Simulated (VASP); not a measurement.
GaSb3:

```
CELL_PARAMETERS angstrom
0.00000 3.73060 3.73060
3.73060 0.00000 3.73060
3.73060 3.73060 0.00000
ATOMIC_POSITIONS crystal
Ga 0.00000 0.00000 0.00000
Sb 0.25000 0.25000 0.25000
Sb 0.75000 0.75000 0.75000
Sb 0.50000 0.50000 0.50000
```

| Property | Result |
| --- | --- |
| Program | VASP 6.6.1 |
| Task | relaxation of cell and atoms |
| Functional | PBEsol |
| Potentials or basis | VASP PAW PBE potentials, release 64 (Ga_d, Sb) |
| Cutoff | 500 eV |
| k mesh | 4 × 4 × 4 |
| Occupations | fermi-dirac, width 0.05 eV |
| Spin | no spin polarisation |

At the start: pressure -5.2 GPa; volume 25.96 Å³/atom.

Q: How do energy, volume and symmetry change on relaxing?

A: Over 3 steps the energy falls by 43.3 meV/atom and the volume is 23.58 Å³/atom (-9.2 %); space group Fm-3m (No. 225, to 0.1 Å) before and after.

Step by step:
```tsv
step	energy change (eV)	largest force (eV/Å)	pressure (GPa)	volume (Å³)
1	0.0000	0.0000	-5.22	103.84
2	-0.1551	0.0000	2.23	91.64
3	-0.1731	0.0000	0.01	94.30
```

Final structure:
```
Ga Sb
1.0
     0.00000    3.61272    3.61272
     3.61272    0.00000    3.61272
     3.61272    3.61272    0.00000
Ga Sb
1 3
Direct
  0.00000 0.00000 0.00000
  0.25000 0.25000 0.25000
  0.75000 0.75000 0.75000
  0.50000 0.50000 0.50000
```

Caveat: the k points lie up to 0.38 Å⁻¹ apart in the final cell; the highest band isn't always empty, so the run may have too few bands; the PAW data sets were made with another functional, which shifts forces and pressure a little.

Run time: the PBEsol cell relaxation behind this (4 atoms in its input) took 78 s of wall time on one MPI rank of Intel Xeon (Emerald Rapids). Command: `mpirun -np 1 vasp_std > vasp.out`. The host was shared, so the time is rough.

A closer look at the VASP input:

The output of the VASP run above holds a warning:

```
Your highest band is occupied at some k-points! Unless you are
performing a calculation for an insulator or semiconductor, without
unoccupied bands, you have included TOO FEW BANDS!! Please increase
the parameter NBANDS in file INCAR to ensure that the highest band
is unoccupied at all k-points. It is always recommended to include
a few unoccupied bands to accelerate the convergence of
molecular-dynamics runs (even for insulators or semiconductors),
since the presence of unoccupied bands improves wavefunction
prediction and helps to suppress 'band-crossings'.
```

With 18 bands the highest one wasn't always empty. A run without an empty band can't tell whether further states should be occupied, and if they should, its results are off.

The run was repeated with this line in the INCAR, and nothing else changed:

```
NBANDS = 26
```

The warning no longer appears.

|  | first run | second run |
| --- | --- | --- |
| relaxed volume per atom (Å³) | 23.58 | 23.58 |

Here the values hardly move, which could only be known by checking.

Both runs used VASP 6.6.1, the later one in a build with local bug fixes. The second took 40 s on one core of an Intel Xeon 6975P-C, on a shared host.
